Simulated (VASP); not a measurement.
# PbSe (F-43m) in VASP: G0W0 quasiparticle levels with LDA

Aim: the G0W0 quasiparticle levels of PbSe with LDA.

Everything below comes from runs of VASP 6.6.1. Logs are shortened: lines on timing, memory, paths and dates and some standing lists are left out, and cuts for length are marked.

### Step 1. The cell of the first run

The structure is cubic, space group F-43m (No. 216). The conventional cell has a = 6.846 Å, b = 6.846 Å, c = 6.846 Å, α = 90.00°, β = 90.00°, γ = 90.00°. Within 3.9 Å of Pb (site symmetry -43m) lie 4 Se at 2.96 Å. Within 3.9 Å of Se (site symmetry -43m) lie 4 Pb at 2.96 Å.

### Step 2. G0W0 quasiparticle levels, LDA

Input file POSCAR:

```
PbSe
1.0
    0.0000000000      3.4232041310      3.4232041310
    3.4232041310      0.0000000000      3.4232041310
    3.4232041310      3.4232041310      0.0000000000
Pb Se
1 1
Direct
    0.0000000000      0.0000000000      0.0000000000
    0.2500000000      0.2500000000      0.2500000000
```

Input file INCAR.step1:

```
PREC = Accurate
ENCUT = 500
EDIFF = 1E-8
ISMEAR = 0
SIGMA = 0.01
LREAL = F
LASPH = T
NELM = 60
ALGO = Normal
LWAVE = T
LCHARG = F
GGA = CA
```

Input file INCAR.step2:

```
PREC = Accurate
ENCUT = 500
EDIFF = 1E-8
ISMEAR = 0
SIGMA = 0.01
LREAL = F
LASPH = T
NELM = 1
ALGO = Exact
LWAVE = T
LCHARG = F
GGA = CA
NBANDS = 71
LOPTICS = T
ISTART = 1
```

Input file INCAR.step3:

```
PREC = Accurate
ENCUT = 500
EDIFF = 1E-8
ISMEAR = 0
SIGMA = 0.01
LREAL = F
LASPH = T
ALGO = EVGW0
LWAVE = F
LCHARG = F
GGA = CA
NELMGW = 1
NBANDS = 71
ENCUTGW = 80.0
NOMEGA = 48
PRECFOCK = Fast
ISTART = 1
NBANDSGW = 19
```

Input file KPOINTS:

```
Automatic mesh
0
Gamma
  2 2 2
```

Potentials or basis: VASP PAW LDA potentials, release 64 (Pb_d_GW, Se_GW).

On the command line:

```console
> cat potpaw_LDA.64/Pb_d_GW/POTCAR potpaw_LDA.64/Se_GW/POTCAR > POTCAR
> cp INCAR.step1 INCAR
> mpirun -np 1 vasp_std > vasp.out
> cp INCAR.step2 INCAR
> mpirun -np 1 vasp_std > vasp.out
> cp INCAR.step3 INCAR
> mpirun -np 1 vasp_std > vasp.out
```

OUTCAR:

```text
PREC = Accurate
   ENCUT = 500
   EDIFF = 1E-8
   ISMEAR = 0
   LREAL = F
   LASPH = T
   GGA = CA
   NELMGW = 1
   ENCUTGW = 80.0
   PRECFOCK = Fast
   ISTART = 1

 ion  position               nearest neighbor table
   1  0.000  0.000  0.000-   2 2.96   2 2.96   2 2.96   2 2.96
   2  0.250  0.250  0.250-   1 2.96   1 2.96   1 2.96   1 2.96

  LATTYP: Found a face centered cubic cell.
 ALAT       =     6.8464082620

  Lattice vectors:

 A1 = (   0.0000000000,   3.4232041310,   3.4232041310)
 A2 = (   3.4232041310,   0.0000000000,   3.4232041310)
 A3 = (   3.4232041310,   3.4232041310,   0.0000000000)

Analysis of symmetry for initial positions (statically):
=====================================================================
 Subroutine PRICEL returns:
 Original cell was already a primitive cell.

 Routine SETGRP: Setting up the symmetry group for a
 face centered cubic supercell.

 Subroutine GETGRP returns: Found 24 space group operations
 (whereof 24 operations were pure point group operations)
 out of a pool of 48 trial point group operations.

The static configuration has the point symmetry T_d .

Analysis of symmetry for dynamics (positions and initial velocities):
=====================================================================
 Subroutine PRICEL returns:
 Original cell was already a primitive cell.

 Routine SETGRP: Setting up the symmetry group for a
 face centered cubic supercell.

 Subroutine GETGRP returns: Found 24 space group operations
 (whereof 24 operations were pure point group operations)
 out of a pool of 48 trial point group operations.

The dynamic configuration has the point symmetry T_d .

 Subroutine INISYM returns: Found 24 space group operations
 (whereof 24 operations are pure point group operations),
 and found     1 'primitive' translations

----------------------------------------------------------------------------------------

                                     Primitive cell

  volume of cell :      80.2284

  direct lattice vectors                    reciprocal lattice vectors
     0.000000000  3.423204131  3.423204131    -0.146061988  0.146061988  0.146061988
     3.423204131  0.000000000  3.423204131     0.146061988 -0.146061988  0.146061988
     3.423204131  3.423204131  0.000000000     0.146061988  0.146061988 -0.146061988

  length of vectors
     4.841141709  4.841141709  4.841141709     0.252986784  0.252986784  0.252986784

  position of ions in fractional coordinates (direct lattice)
     0.000000000  0.000000000  0.000000000
     0.250000000  0.250000000  0.250000000

  ion indices of the primitive-cell ions
   primitive index   ion index
                 1           1
                 2           2

----------------------------------------------------------------------------------------

 KPOINTS: Automatic mesh

Automatic generation of k-mesh.
 Grid dimensions read from file:
 generate k-points for:    2    2    2

 Generating k-lattice:

  Cartesian coordinates                     Fractional coordinates (reciprocal lattice)
    -0.073030994  0.073030994  0.073030994     0.500000000  0.000000000  0.000000000
     0.073030994 -0.073030994  0.073030994     0.000000000  0.500000000  0.000000000
     0.073030994  0.073030994 -0.073030994     0.000000000  0.000000000  0.500000000

  Length of vectors
     0.126493392  0.126493392  0.126493392

  Shift w.r.t. Gamma in fractional coordinates (k-lattice)
     0.000000000  0.000000000  0.000000000

 Subroutine IBZKPT returns following result:
 ===========================================

 Found      3 irreducible k-points:

 Following reciprocal coordinates:
            Coordinates               Weight
  0.000000  0.000000  0.000000      1.000000
  0.500000  0.000000  0.000000      4.000000
  0.500000  0.500000  0.000000      3.000000
   k-points           NKPTS =      3   k-points in BZ     NKDIM =      8   number of bands    NBANDS=     71
   number of dos      NEDOS =    301   number of ions     NIONS =      2
   total plane-waves  NPLWV =  46656
   dimension x,y,z NGX =    36 NGY =   36 NGZ =   36
   dimension x,y,z NGXF=    72 NGYF=   72 NGZF=   72
   ions per type =               1   1
   NGX,Y,Z   is equivalent  to a cutoff of  12.36, 12.36, 12.36 a.u.
   NGXF,Y,Z  is equivalent  to a cutoff of  24.72, 24.72, 24.72 a.u.
 SYSTEM =  unknown system
   PREC   = accura    normal or accurate (medium, high low for compatibility)
   ISTART =      1    job   : 0-new  1-cont  2-samecut
   ICHARG =      0    charge: 1-file 2-atom 10-const
   ISPIN  =      1    spin polarized calculation?
   LNONCOLLINEAR =      F non collinear calculations
   LSORBIT =      F    spin-orbit coupling
   LASPH  =      T    aspherical Exc in radial PAW
   ENCUT  =  500.0 eV  36.75 Ry    6.06 a.u.   8.83  8.83  8.83*2*pi/ulx,y,z
   NELM   =     60;   NELMIN=  2; NELMDL=  0     # of ELM steps
   EDIFF  = 0.1E-07   stopping-criterion for ELM
   LREAL  =      F    real-space projection
   EDIFFG = 0.1E-06   stopping-criterion for IOM
   NSW    =      0    number of steps for IOM
   IBRION =     -1    ionic relax: 0-MD 1-quasi-New 2-CG
   NFREE  =      0    steps in history (QN), initial steepest desc. (CG)
   ISIF   =      0    stress and relaxation
   ISYM   =      3    0-nonsym 1-usesym 2-fastsym
   POTIM  = 0.5000    time-step for ionic-motion
   TEBEG  =    0.0;   TEEND  =   0.0 temperature during run
   PSTRESS=    0.0 pullay stress
   NELECT =      22.0000    total number of electrons
   NUPDOWN=      -1.0000    fix difference up-down
   EMIN   =  10.00;   EMAX   =-10.00  energy-range for DOS
   EFERMI =   0.00;   METHOD = LEGACY
   ISMEAR =     0;   SIGMA  =   0.01  broadening in eV -4-tet -1-fermi 0-gaus
   EFERMI_NEDOS =   21; number of points for ismear=-14 and -15
   IALGO  =     38    algorithm
   IMIX   =      4    mixing-type and parameters
     AMIX     =   0.40;   BMIX     =  1.00
     AMIX_MAG =   1.60;   BMIX_MAG =  1.00
  volume/ion in A,a.u.               =      40.11       270.70
  Fermi-wavevector in a.u.,A,eV,Ry     =   1.063587  2.009888 15.391139  1.131217
  Thomas-Fermi vector in A             =   2.199077
   LORBIT       =      0    0 simple, 1 ext, 2 COOP (PROOUT), +10 PAW based schemes
   GGA     = CA    functional components
   LHFCALC =     T    Hartree Fock is set to
   PRECFOCK=fast      Normal, Fast or Accurate (Low or Medium for compatibility)
   ENCUT4O =  -1.0   cutoff for four orbital integrals eV
   NKREDX  =     1    reduce k-point grid by
   NKREDY  =     1    reduce k-point grid by
   NKREDZ  =     1    reduce k-point grid by
   AEXX    =    1.0000 exact exchange contribution
   HFSCREEN=    0.0000 screening length (either q_TF or 0.3 A-1)
   HFSCREENC=   0.0000 screening length for correlation (either q_TF or 0.3 A-1)
   ENCUTFOCK=  -1.0 apply spherical cutoff to Coloumb kernel
   IVDW    =     0    specifies the selected vdW correction
   LEPSILON=     F    determine dielectric tensor
   LRPA    =     F    only Hartree local field effects (RPA)
   LRPAFORCE           =     F    calculate RPA forces
   ENCUTGW             =  80.0    cutoff for response function in eV
   ENCUTGWSOFT         =  64.0    soft cutoff for Coulomb kernel in GW response function in eV
   ENCUTLF             =  -1.0    cutoff for local field effects
   NELMGW              =     1    number of iterations in solving QP/BSE equation
   NELMHF              =     1    number of iterations in the inner HF iteration
   NKREDLFX            =     1    NKREDLFY  =   1   NKREDLFZ  =   1
 non-spin polarized calculation
 Gauss-broadening in eV      SIGMA  =   0.01
  energy-cutoff  :      500.00
  volume of cell :       80.23
 maximum number of plane-waves:      2085
 NGX is ok and might be reduce to    36
  NGX = 20; NGY = 20; NGZ = 20
   NGX = 17   NGY = 17   NGZ = 17
 maximum number of plane-waves:       138
 NGX is ok and might be reduce to    18

 QP shifts <psi_nk| G(iteration)W_0 |psi_nk>: iteration 1
 for sc-GW calculations column KS-energies equals QP-energies in previous step
 and V_xc(KS)=  KS-energies - (<T + V_ion + V_H > + <T+V_H+V_ion>^1  + <V_x>^1)

 k-point   1 :       0.0000    0.0000    0.0000
  band No.  KS-energies  QP-energies   sigma(KS)   V_xc(KS)     V^pw_x(r,r')   Z            occupation Imag(sigma)

      1    -138.0371    -166.5282     -29.7577       6.2331     -36.1385       0.7916       2.0000       1.2308
      2     -15.9502     -24.8278     -20.7817      -9.8538     -25.2959       0.8124       2.0000       1.1702
      3     -15.9502     -24.8278     -20.7817      -9.8538     -25.2959       0.8124       2.0000       1.1702
      4     -15.9502     -24.8278     -20.7817      -9.8538     -25.2959       0.8124       2.0000       1.1702
      5     -15.9154     -24.8092     -20.7804      -9.8295     -25.2703       0.8121       2.0000       1.1409
      6     -15.9154     -24.8092     -20.7804      -9.8295     -25.2703       0.8121       2.0000       1.1409
      7     -12.0305     -13.3711     -14.0506     -12.3701     -19.3885       0.7978       2.0000       2.3414
      8      -5.6897      -7.1196     -13.9583     -12.2301     -15.8205       0.8274       2.0000       0.8603
      9      -0.8202      -1.6893     -12.6383     -11.5675     -14.5372       0.8117       2.0000       0.6998
     10      -0.8202      -1.6893     -12.6383     -11.5675     -14.5372       0.8117       2.0000       0.6998
     11      -0.8202      -1.6893     -12.6383     -11.5675     -14.5372       0.8117       2.0000       0.6998
     12       2.8138       3.7890      -8.2061      -9.3630      -5.5504       0.8430       0.0000      -0.6259
     13       2.8138       3.7890      -8.2061      -9.3630      -5.5504       0.8430       0.0000      -0.6259
     14       2.8138       3.7890      -8.2061      -9.3630      -5.5504       0.8430       0.0000      -0.6259
     15       5.2404       6.0202      -5.5292      -6.4334      -2.5396       0.8623       0.0000      -0.6820
     16       8.9801      10.1002      -6.7852      -8.0937      -3.4186       0.8560       0.0000      -0.8705
     17       8.9801      10.1002      -6.7852      -8.0937      -3.4186       0.8560       0.0000      -0.8705
     18       9.6278      10.7120      -5.1436      -6.3866      -1.7593       0.8722       0.0000      -0.9436
     19       9.6278      10.7120      -5.1436      -6.3866      -1.7593       0.8722       0.0000      -0.9436

 k-point   2 :       0.5000    0.0000    0.0000
  band No.  KS-energies  QP-energies   sigma(KS)   V_xc(KS)     V^pw_x(r,r')   Z            occupation Imag(sigma)

      1    -138.0369    -166.4412     -29.7576       6.2348     -36.1384       0.7892       2.0000       1.2307
      2     -15.9771     -24.7530     -20.6873      -9.8855     -25.2378       0.8124       2.0000       1.1997
      3     -15.9421     -24.8129     -20.7893      -9.8525     -25.2981       0.8111       2.0000       1.1640
      4     -15.9421     -24.8129     -20.7893      -9.8525     -25.2981       0.8111       2.0000       1.1640
      5     -15.9131     -24.7801     -20.7874      -9.8318     -25.2764       0.8094       2.0000       1.1402
      6     -15.9131     -24.7801     -20.7874      -9.8318     -25.2764       0.8094       2.0000       1.1402
      7     -11.4308     -12.7463     -14.3783     -12.7192     -19.6308       0.7929       2.0000       2.2044
      8      -7.1601      -8.9502     -13.6219     -11.4825     -16.0687       0.8368       2.0000       1.1686
      9      -1.3630      -2.2903     -12.3202     -11.1843     -14.2090       0.8163       2.0000       0.7278
     10      -1.3630      -2.2903     -12.3202     -11.1843     -14.2090       0.8163       2.0000       0.7278
     11      -1.2835      -2.1372     -11.1813     -10.1505     -12.4503       0.8282       2.0000       0.5748
     12       3.5772       4.6249      -8.1456      -9.3850      -5.4154       0.8453       0.0000      -0.6685
     13       3.5772       4.6249      -8.1456      -9.3850      -5.4154       0.8453       0.0000      -0.6685
     14       4.3162       5.5993      -8.9465     -10.4778      -6.2700       0.8379       0.0000      -0.6711
     15       7.0683       7.9289      -5.0378      -6.0329      -1.8613       0.8647       0.0000      -0.7729
     16       8.5230       9.6545      -6.6983      -8.0138      -3.5139       0.8602       0.0000      -0.8298
     17       9.0406      10.2574      -6.5471      -7.9621      -3.1680       0.8600       0.0000      -0.9112
     18       9.0406      10.2574      -6.5471      -7.9621      -3.1680       0.8600       0.0000      -0.9112
     19      10.7995      12.0580      -6.8224      -8.2838      -3.3042       0.8611       0.0000      -0.9746

 k-point   3 :       0.5000    0.5000    0.0000
  band No.  KS-energies  QP-energies   sigma(KS)   V_xc(KS)     V^pw_x(r,r')   Z            occupation Imag(sigma)

      1    -138.0369    -166.5307     -29.7576       6.2346     -36.1384       0.7917       2.0000       1.2307
      2     -15.9959     -24.7486     -20.6498      -9.8929     -25.2154       0.8137       2.0000       1.2145
      3     -15.9306     -24.7888     -20.8089      -9.8564     -25.3136       0.8088       2.0000       1.1569
      4     -15.9306     -24.7888     -20.8089      -9.8564     -25.3136       0.8088       2.0000       1.1569
      5     -15.9220     -24.8132     -20.7685      -9.8269     -25.2622       0.8126       2.0000       1.1463
      6     -15.9091     -24.7635     -20.7907      -9.8311     -25.2780       0.8079       2.0000       1.1381
      7     -11.1973     -12.4653     -14.4946     -12.8847     -19.7464       0.7876       2.0000       2.1697
      8      -7.5116      -9.4184     -13.6637     -11.3925     -16.1843       0.8396       2.0000       1.2158
      9      -2.0735      -3.0778     -11.8955     -10.6727     -13.7965       0.8213       2.0000       0.7779
     10      -2.0735      -3.0778     -11.8955     -10.6727     -13.7965       0.8213       2.0000       0.7779
     11       0.2540      -0.4851     -11.8987     -10.9971     -13.1522       0.8197       2.0000       0.5281
     12       1.2609       2.0782      -7.0831      -8.0451      -4.4686       0.8496       0.0000      -0.5793
     13       5.5513       6.9820      -9.0251     -10.7100      -6.0828       0.8491       0.0000      -0.8245
     14       5.5513       6.9820      -9.0251     -10.7100      -6.0828       0.8491       0.0000      -0.8245
     15       6.5204       7.6180      -6.5677      -7.8542      -3.5763       0.8532       0.0000      -0.7244
     16       8.5486       9.6632      -6.7892      -8.0837      -3.5563       0.8610       0.0000      -0.8567
     17      10.5050      12.0216      -6.8046      -8.5844      -3.2459       0.8521       0.0000      -0.9143
     18      10.6112      11.9011      -6.7811      -8.2832      -3.3557       0.8587       0.0000      -0.9024
     19      10.6112      11.9011      -6.7811      -8.2832      -3.3557       0.8587       0.0000      -0.9024
```

Wall time 1.9 min (1 thread of Intel Xeon 8259CL, shared host); peak memory 0.63 GiB.

What came out:

```
Band gap on the k mesh, mean-field level : 1.01 eV, direct
Quasiparticle gap                        : 2.56 eV
Least direct quasiparticle gap           : 2.56 eV
```

Caveat: the k points lie up to 0.79 Å⁻¹ apart; screening cutoff and mesh are small and nothing is extrapolated, so the quasiparticle values aren't converged; spin-orbit coupling is left out, which moves the levels of the heavy elements. A k mesh can miss the band edges.

Follow-up:

The output of the VASP run above holds a warning:

```
Automatic setting of frequency mesh for GW failed. Frequency mesh
properly not suitable for determining QP energies. Consider
increasing number of kpoints.
```

The frequency grid, with NOMEGA = 48 and OMEGAMAX left to VASP, is too coarse for a Kohn–Sham gap of 1.01 eV. The warning speaks of k-points, but it appears when OMEGAMAX/NOMEGA is more than about half the Kohn–Sham gap, and a denser frequency grid ends it on the same k mesh.

So the calculation was run again with these lines in the INCAR, and nothing else changed:

```
NOMEGA = 96
OMEGAMAX = 30
```

The warning no longer appears. A third run, with NOMEGA = 192, tests whether that is enough.

|  | first run | second run | third run |
| --- | --- | --- | --- |
| quasiparticle gap (eV) | 2.56 | 1.64 | 1.63 |

The coarse grid made the gap 0.92 eV wider than the second run's. Refining further moves it by only 0.01 eV, so about 1.63 eV is the value to keep from these settings. The k mesh, the bands and the response cutoff are unchanged, so this says nothing about their convergence.

All runs used VASP 6.6.1, the later ones in a build with local bug fixes that don't change this comparison. The second took 46 s on one core of an Intel Xeon 6975P-C, on a shared host.
